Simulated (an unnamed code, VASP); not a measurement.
# WSe2: VASP beside the unnamed code, part 2 of 2

One calculation is typed for both programs; each brings its own data sets. How far apart do they land? The cell is taken from a series of runs on this material, whose earlier steps may have relaxed, scaled, displaced or heated it; both programs get it as it stands.

VASP 6.6.1 and the unnamed code.

So far: Starting point; VASP: G0W0 gap, PBE0 form with 90 % exact exchange with an exact-exchange share of 0.9.

## Step 3: unnamed code: G0W0 gap, PBE0 form with 90 % exact exchange with an exact-exchange share of 0.9

Level of this step: the unnamed code beside VASP: G0W0 on Kohn-Sham DFT, plane waves, PBE0 form with 90 % exact exchange (unnamed code).

The unnamed code runs on its PAW soft_1 files.

The same cell, functional and mesh now go to the unnamed code, which takes its cutoff from its data sets.

input.yaml reads:

```yaml
crystal:
  lattice:
    - [3.29, 0.0, 0.0]
    - [-1.645, 2.8492235785, 0.0]
    - [0.0, 0.0, 12.97]
  atoms:
    - { symbol: W, position: [0.3333333333, 0.6666666667, 0.25] }
    - { symbol: W, position: [0.6666666667, 0.3333333333, 0.75] }
    - { symbol: Se, position: [0.3333333333, 0.6666666667, 0.621] }
    - { symbol: Se, position: [0.6666666667, 0.3333333333, 0.121] }
    - { symbol: Se, position: [0.3333333333, 0.6666666667, 0.879] }
    - { symbol: Se, position: [0.6666666667, 0.3333333333, 0.379] }
kpoints:
  mp_grid: { grid: [6, 6, 2] }
hamiltonian:
  xc: { exchange: pbe, correlation: pbe, exx: { coeff: 0.9 } }
  pseudopotentials: { kind: paw, paw: { folder: soft_1 } }
scf:
  occupations: { method: fixed }
gw:
  n_empty_bands: 507
  ecut_chi: 150.0
  qp_bands: [v2, c2]
  qp_kpoints: band_edges
  screening: { model: contour_deformation }
```

Command:

```console
> dft run input.yaml --threads 3 --pin off --max-ram 92160MiB --backend cuda --events-out ev --progress --plain --runs-dir out --devices 1 --max-vram 13GiB
```

Numbers of over 12 decimals in the logs are rounded to 6 here.

The program printed:

```text
GPUs: using 1 of 1 available (devices: 1).
Engine: dft, x86_64-unknown-linux-gnu
Pseudopotentials: kind: paw
Pseudopotential: W, paw, valence charge 14, recommended cutoff 420 eV (normal), soft_1/W.paw
Pseudopotential: Se, paw, valence charge 16, recommended cutoff 420 eV (normal), soft_1/Se.paw
Functional definition: unnamed
  parameter a_1 = 0.9
  exchange = (1 - a_1)*pbe_x + a_1*exact_x
  correlation = pbe_c
davidson cushion auto → on  (no smearing: the cushion is to keep the highest requested band from converging to the state above it; pin scf.eigensolver.cushion to override)
device memory: the entry about to start is reckoned to put 2.5 GiB on a device that reports 38.1 GiB free (of which the cap on the GPU budget leaves the run 13.0 GiB)
GPU FFT provider: cuFFT
GPU libraries: cuBLAS 13.8.2, cuFFT 12.4.0, cuSOLVER 12.3.4
Crystal: 6 atoms, lattice volume = 121.580 Å³
Basis set: ecut = 420 eV, 2419 PW (Γ)
Bands: 56, of which v1, the nominal top of the filled ones, is band 46 counted from 1 (45 counted from 0)
Symmetry: 24 space group operations
Space group: P63/mmc (ITA 194), of the structure as read, at distance tolerance 5.0e-5 Å
k-points: 14 of 72
Non-local potential: W, projectors of the file, l = 0: 3, l = 1: 2, l = 2: 2, l = 3: 1
Non-local potential: Se, projectors of the file, l = 0: 2, l = 1: 2, l = 2: 3, l = 3: 1
PAW form: soft (Blöchl's): semilocal exchange-correlation on the pseudo side does not see the compensation charge
PAW frozen core: W, regenerated for the run's functional, and the local potential with it (the file was generated under x = pbe(κ = 0.804, μ = 0.219515), c = pbe(β = 0.066725))
PAW frozen core: Se, regenerated for the run's functional, and the local potential with it (the file was generated under x = pbe(κ = 0.804, μ = 0.219515), c = pbe(β = 0.066725))
PAW one-centre angular grid: W, 590 points (default); XC on 64 Gauss nodes
PAW one-centre angular grid: Se, 590 points (default); XC on 64 Gauss nodes
Initial density: superposition of atomic densities (chi_scale 0.1, normalization cell, long waves kept (reshape's long-wave potential 0.04 eV rms))
Initial wavefunctions: pseudopotential atomic-orbital guess
GPU buffer pool allocated for 51840 grid points (all kernels)
GPU transforms: local potential and band sums: pruned to the plane-wave sphere, on 24×24×90
Functional: x = pbe(κ = 0.804, μ = 0.219515), c = pbe(β = 0.066725), warm-up for x = 0.1 pbe(κ = 0.804, μ = 0.219515) + 0.9 exact, c = pbe(β = 0.066725)
SCF iter   1: F=—  HF=-42652.316223 eV  |F-HF|=—  |Δ(HF+E_count)|=         —  Δρ=3.64e-2  dr2=3.65e0  ethr=1.00e-1  ⟨swp⟩=4.1  Hψ=2136  notcnv=0
preconditioner: auto → none  [insulator: Δε(μ)=0.963 eV  Ē_g=9.121 eV  n_scr=40 (ndim 8)  ℏωp=20.2 eV  f_vac=0.022]
SCF iter   2: F=—  HF=-42652.644567 eV  |F-HF|=—  |Δ(HF+E_count)|=   3.28e-1  Δρ=3.99e-2  dr2=7.41e0  ethr=3.97e-3  ⟨swp⟩=4.4  Hψ=2164  notcnv=0
SCF iter   3: F=—  HF=-42651.754556 eV  |F-HF|=—  |Δ(HF+E_count)|=   8.90e-1  Δρ=1.99e-2  dr2=1.65e0  ethr=3.97e-3  ⟨swp⟩=3.8  Hψ=1963  notcnv=0
iter 4 solved again at ethr=1.04e-4 eV; its pass at ethr=1.80e-3 eV (dr2=9.60e-2 eV) is discarded
SCF iter   4: F=—  HF=-42651.528900 eV  |F-HF|=—  |Δ(HF+E_count)|=   2.26e-1  Δρ=6.27e-3  dr2=9.59e-2  ethr=1.04e-4  ⟨swp⟩=2.9  Hψ=3528  notcnv=0
SCF iter   5: F=—  HF=-42651.516571 eV  |F-HF|=—  |Δ(HF+E_count)|=   1.23e-2  Δρ=1.47e-3  dr2=2.50e-3  ethr=1.04e-4  ⟨swp⟩=3.0  Hψ=1815  notcnv=0
SCF iter   6: F=—  HF=-42651.517051 eV  |F-HF|=—  |Δ(HF+E_count)|=   4.80e-4  Δρ=2.76e-4  dr2=4.94e-5  ethr=2.72e-6  ⟨swp⟩=4.0  Hψ=2443  notcnv=0
SCF iter   7: F=-42651.516959 eV  HF=-42651.516990 eV  |F-HF|=3.11e-5  |Δ(HF+E_count)|=   6.05e-5  Δρ=1.47e-4  dr2=1.10e-5  ethr=5.37e-8  ⟨swp⟩=3.2  Hψ=2266  notcnv=0
SCF 1 stopped early in 7 iterations: F = -42651.516959 eV  dr2 = 1.10e-5
  greatest PAW one-centre occupation: 1.000 electrons in one spin orbital (limit 2), on the Se atom at site 4 (counted from 0), in its partial waves of l = 2
device memory: the entry about to start is reckoned to put 3.2 GiB (of the 3.2 GiB reckoned in all, the device holds 0.1 GiB already) on a device that reports 38.0 GiB free (of which the cap on the GPU budget leaves the run 13.0 GiB)
GPU FFT provider: cuFFT
GPU libraries: cuBLAS 13.8.2, cuFFT 12.4.0, cuSOLVER 12.3.4
Initial density: handed on by an earlier stage of this run
Initial wavefunctions: those handed on with the density
GPU buffer pool allocated for 51840 grid points (all kernels)
GPU transforms: local potential and band sums: pruned to the plane-wave sphere, on 24×24×90
Functional: x = 0.1 pbe(κ = 0.804, μ = 0.219515) + 0.9 exact, c = pbe(β = 0.066725)
[...]
device memory: the entry about to start is reckoned to put 3.1 GiB on a device that reports 47.5 GiB free (of which the cap on the GPU budget leaves the run 13.0 GiB)
NSCF: frozen V_eff on 14 k-points
Exchange-term sweep: 0 of 14 (spin, k) points
Exchange-term sweep: 1 of 14 (spin, k) points
Exchange-term sweep: 2 of 14 (spin, k) points
Exchange-term sweep: 3 of 14 (spin, k) points
Exchange-term sweep: 4 of 14 (spin, k) points
Exchange-term sweep: 5 of 14 (spin, k) points
Exchange-term sweep: 6 of 14 (spin, k) points
Exchange-term sweep: 7 of 14 (spin, k) points
Exchange-term sweep: 8 of 14 (spin, k) points
Exchange-term sweep: 9 of 14 (spin, k) points
Exchange-term sweep: 10 of 14 (spin, k) points
Exchange-term sweep: 11 of 14 (spin, k) points
Exchange-term sweep: 12 of 14 (spin, k) points
Exchange-term sweep: 13 of 14 (spin, k) points
Exchange-term sweep: 14 of 14 (spin, k) points
G₀W₀ screening: q 1/14
[... further progress lines ...]
hybrid SCF converged: 4 outer / 19 inner (+7 warm-up), last move |dexx| = 1.05e-7 eV, tail = 5.71e-8 eV
Stability not checked: this state was not tested for a lower state beside it, because the functional holds exact exchange (a hybrid, or Hartree-Fock), whose exchange loop this test does not read (fock_operator; see scf.lower_state_search)
Free energy (F): -42662.941473 eV
Frozen-core exchange: fock
Harris-Foulkes:  -42662.941473 eV  (|F-HF|=1.12e-8)
Internal energy: -42662.941473 eV  (E = F + TS)
E sigma→0 (E₀):  -42662.941473 eV
Fermi energy:    10.080524 eV
--- Per-component energies (eV) ---
  E_band       = -2781.977777
  E_kinetic    = 1266.549896
  E_local      = -12144.007264  (includes V_loc(G=0)·N_el)
  E_nonlocal   = -1471.787327
  E_hartree    = 6245.604248
  E_xc         = -156.845700
  E_vxc        = -152.489612  (∫ρ·V_xc dr)
  E_exx        = -1416.616786  (= α·E_x^exact, valence–valence)
  E_paw        = -24955.061800  (= ΣΔE_a)
  E_vpaw       = 61.783161  (= ΣTr[D̂ρ^β])
  E_aug_tail   = -0.001233  (compensation charges beyond the density's cutoff)
  E_ewald      = -9994.845457
  E_core_change = -35.930049  (= ΣΔE_core)
  E_smearing   = -0.000000  (= −TS)
  E_closure    = 0.000000  (closes the sum)
  Σ components = -42662.941473   (vs F -42662.941473, Δ=-7.28e-12)
--- Band table (eV; the first three rows and the last of 14) ---
  k-point 0: bands = [... 42 lower, 7.9209, 7.9927, 8.4410, 10.0805, 17.7712, 17.7712, 17.8104, 17.8104]
  k-point 1: bands = [... 42 lower, 7.8759, 7.8759, 9.6593, 9.6593, 17.7853, 17.7853, 17.7853, 17.7853]
  k-point 2: bands = [... 42 lower, 7.1463, 8.0610, 8.4174, 9.1146, 16.4580, 17.1298, 17.2339, 17.3571]
  k-point 13: bands = [... 42 lower, 5.7970, 5.7970, 9.8634, 9.8634, 15.5597, 15.5597, 17.5254, 17.5254]
  guard bands above this table: 6 of the run's 56 bands. The solve was not asked for them (output.publish_guard_bands: true or output.eigenvalues: true publishes all)
--- G₀W₀: contour deformation, 6 samples at zero and on the imaginary axis and 1 off it, 72 q-points, 507 empty bands' worth ---
  eigenvalues of the whole cell's RPA ε∞ on this k-mesh (on a slab, of 1 + 4πα/V) = 3.6057, 5.8773, 5.8773; static W/v taken at q = 0 is 0.180890
  bands read: the sum over 553 bands ends inside a degenerate multiplet in 8 slots, whose members it reads at an even weight; the widest, k=0: bands 553 to 554 (counted from 1) at 1/2 each
  gw.qp_kpoints: band_edges: 10 of 14 stored k-points solved, in 1 pass; an edge of the gap read off the rows below is read off those points alone
    valence top: of the k-points left out ik 6 came nearest to being solved in a further pass, in band 46 (counted from 1, as in the quasiparticle table): it holds the edge there only if its correction is more favourable than any solved in that band by at least 1.646 eV; those differ by 0.535 eV
    conduction bottom: of the k-points left out ik 4 came nearest to being solved in a further pass, in band 47 (counted from 1, as in the quasiparticle table): it holds the edge there only if its correction is more favourable than any solved in that band by at least 0.482 eV; those differ by 0.402 eV
    ik  band        ε_KS         Σx   Σc(E_QP)       V_xc       Z   E_QP_lin       E_QP  E_QP is
     0    45      8.4410   -18.1064     0.6712   -19.4156  0.8521    10.4080    10.4214  root
     0    46     10.0805   -19.2759     0.3596   -20.5661  0.8567    11.7230    11.7303  root
     0    47     17.7712   -13.2473    -3.5451   -15.0732  0.8522    16.0650    16.0520  root
     0    48     17.7712   -13.2473    -3.5451   -15.0732  0.8522    16.0650    16.0520  root
     1    45      9.6593   -18.9750     0.5043   -20.2427  0.8570    11.4223    11.4313  root
     1    46      9.6593   -18.9750     0.5043   -20.2427  0.8570    11.4223    11.4313  root
     1    47     17.7853   -13.1476    -3.6527   -15.0422  0.8550    16.0401    16.0272  root
     1    48     17.7853   -13.1476    -3.6527   -15.0422  0.8550    16.0401    16.0272  root
     2    45      8.4174   -18.4741     0.7018   -19.7752  0.8513    10.4065    10.4204  root
     2    46      9.1146   -18.9249     0.5590   -20.2093  0.8545    10.9475    10.9580  root
     2    47     16.4580   -12.4698    -3.4794   -14.3426  0.8583    14.8614    14.8515  root
     2    48     17.1298   -13.3056    -3.5156   -15.1641  0.8535    15.4840    15.4727  root
     3    45      8.9666   -18.8731     0.6327   -20.1417  0.8546    10.8565    10.8680  root
     3    46      8.9666   -18.8731     0.6327   -20.1417  0.8546    10.8565    10.8680  root
     3    47     16.8158   -12.8137    -3.5350   -14.6953  0.8562    15.1732    15.1623  root
     3    48     16.8158   -12.8137    -3.5350   -14.6953  0.8562    15.1732    15.1623  root
     8    45      8.3308   -18.8834     0.7047   -20.1826  0.8504    10.3207    10.3347  root
     8    46      8.4101   -18.9707     0.6967   -20.2554  0.8518    10.3781    10.3915  root
     8    47     15.4358   -12.1509    -3.3055   -14.0370  0.8616    14.0233    14.0164  root
     8    48     16.6827   -13.2781    -3.5886   -15.2028  0.8531    15.0298    15.0187  root
     9    45      8.3837   -18.9453     0.6990   -20.2352  0.8512    10.3589    10.3725  root
     9    46      8.3837   -18.9453     0.6990   -20.2352  0.8512    10.3589    10.3725  root
     9    47     15.9884   -12.6213    -3.4214   -14.5222  0.8588    14.4763    14.4679  root
     9    48     15.9884   -12.6213    -3.4214   -14.5222  0.8588    14.4763    14.4679  root
[...]
12    45      9.6994   -17.5728     0.1743   -18.9277  0.8581    11.2228    11.2286  root
    12    46     10.0538   -18.1213     0.1047   -19.4706  0.8579    11.5028    11.5078  root
    12    47     15.5597   -14.9774    -3.3472   -16.9684  0.8515    14.2098    14.2035  root
    12    48     15.5597   -14.9774    -3.3472   -16.9684  0.8515    14.2098    14.2035  root
    13    45      9.8634   -17.8075     0.1391   -19.1602  0.8581    11.3498    11.3552  root
    13    46      9.8634   -17.8075     0.1391   -19.1602  0.8581    11.3498    11.3552  root
    13    47     15.5597   -14.9747    -3.3473   -16.9658  0.8515    14.2099    14.2036  root
    13    48     15.5597   -14.9747    -3.3473   -16.9658  0.8515    14.2099    14.2036  root
```

Run time: 97 s. Hardware: 1 × NVIDIA H100 80GB HBM3 (shared by up to 6 runs) with 3 threads of AMD EPYC 7R13 (Zen 3), shared host; peak memory 2.4 GiB.

## Step 4: Differences

Known differences besides the potentials themselves: exact exchange at q = 0 is treated differently, which shows on coarse meshes; VASP keeps PBE cores, the unnamed code makes them for the functional; fixed occupations in the unnamed code, narrow Gaussian smearing in VASP; the data sets hold 92 valence electrons in the unnamed code (on its PAW soft_1 files) and 52 in VASP; the cutoff is 420 eV in the unnamed code and 340 eV in VASP; the unnamed code integrates over frequency by contour deformation, VASP on a grid of NOMEGA points; the unnamed code's G0W0 levels solve the quasiparticle equation, VASP's are linearised. Total energies have different zeros and are not compared.

Both answers:

```tsv
quantity	unnamed code	VASP	difference
G0W0 gap on the mesh (eV)	2.29	2.44	-0.15
Kohn-Sham gap under it (eV)	5.36	5.46	-0.11
```

## Step 5: What came out

* difference in G0W0 gap on the mesh (G0W0 gap, PBE0 form with 90 % exact exchange with an exact-exchange share of 0.9): -0.15 eV

What this shows: The difference in G0W0 gap on the mesh is -0.15 eV (G0W0 gap, PBE0 form with 90 % exact exchange with an exact-exchange share of 0.9). The data sets hold unlike numbers of valence electrons (92 in the unnamed code and 52 in VASP), so part of the differences may come from the potentials. Such differences can come from data sets, numerical settings and the points named under the comparisons, not from the functional's error against experiment.

## Going back to the frequency grid

The run discussed here is from an earlier part, so its input isn't shown above.

The frequency grid of VASP's G0W0 run drew no warning, which doesn't mean that it is fine enough. With NOMEGA = 64 and the range left to VASP, the grid reaches 308 eV, and near 10 eV its points lie 2.13 eV apart. A coarse grid also brings a wide broadening, because the default CSHIFT goes as OMEGAMAX/NOMEGA, and that shifts the quasiparticle levels.

The rerun takes more frequencies, sets the end of the grid's dense part (OMEGAMAX), and fixes CSHIFT so that grid and broadening can be tested one at a time. After a fresh ground state and empty bands, the GW step runs with these changes:

```diff
-NOMEGA = 64
+NOMEGA = 384
+MAXMEM = 1400
+OMEGAMAX = 30
+CSHIFT = 0.2
```

MAXMEM only caps each rank's memory. Started by `mpirun -np 32 vasp_std`, it gives these band edges in OUTCAR:

```text
 k-point   1 :       0.0000    0.0000    0.0000
  band No.  KS-energies  QP-energies   sigma(KS)   V_xc(KS)     V^pw_x(r,r')   Z            occupation Imag(sigma)
    ...
     26       3.8721       5.5648     -15.0128     -16.9919     -15.6595       0.8553       2.0000       0.0055
    ...
 k-point   5 :       0.1667    0.1667    0.0000
  band No.  KS-energies  QP-energies   sigma(KS)   V_xc(KS)     V^pw_x(r,r')   Z            occupation Imag(sigma)
    ...
     27       9.3369       7.9592     -12.5450     -10.9420      -9.0859       0.8594       0.0000      -0.0272
```

The series that tests it:

| run | NOMEGA | OMEGAMAX (eV) | CSHIFT (eV) | spacing near 10 eV (eV) | gap (eV) |
| --- | --- | --- | --- | --- | --- |
| first run | 64 | default | default | 2.13 | 2.436 |
| the same again | 64 | default | default | 2.13 | 2.436 |
| test | 192 | 30 | 0.4 | 0.30 | 2.400 |
| test | 192 | 30 | 0.2 | 0.30 | 2.392 |
| rerun | 384 | 30 | 0.2 | 0.15 | 2.394 |

Doubling the grid from 192 to 384 points moves the gap by 2 meV. Halving the broadening from 0.4 to 0.2 eV moves it by 7 meV. So the frequency integration is now good to about 0.02 eV. Differences are taken before rounding. The first run was on 16 MPI ranks of AMD EPYC 7R43 (Zen 3), shared host. The new runs used another build of VASP 6.6.1, on 32 MPI ranks of AMD EPYC (Zen 3) in a virtual machine, shared host.

The quasiparticle gap on this mesh is 2.39 eV, not 2.44 eV: the first grid put it 0.04 eV (2 %) too high. The GW correction to the starting gap is -3.07 eV in place of -3.03 eV. Any other number that rests on VASP's first quasiparticle levels is still that of the coarse grid. The reruns keep the bands, response cutoff and k mesh of the first, so they say nothing about convergence in those.

Beside the unnamed code, whose run is unchanged:

| quantity (eV) | unnamed code | VASP, first | VASP, rerun | difference, first | difference, rerun |
| --- | --- | --- | --- | --- | --- |
| G0W0 gap | 2.29 | 2.44 | 2.39 | -0.15 | -0.11 |

The two programs' G0W0 gaps were 0.15 eV apart, and now are 0.11 eV apart. Part of the first difference came from VASP's frequency grid.

[Lines on the potential files, build, host, timing and source positions are cut from VASP's logs without a mark.]

[Logs are printed without paths, hosts, clocks, repeated set-up lines and the standing remarks that a program may print on its own settings, such as how far it seeks lower states.]

[Hosts, paths, dates, database ids (printed as entryN), source tags and the programs' standing remarks are cut or masked in the printed files.]
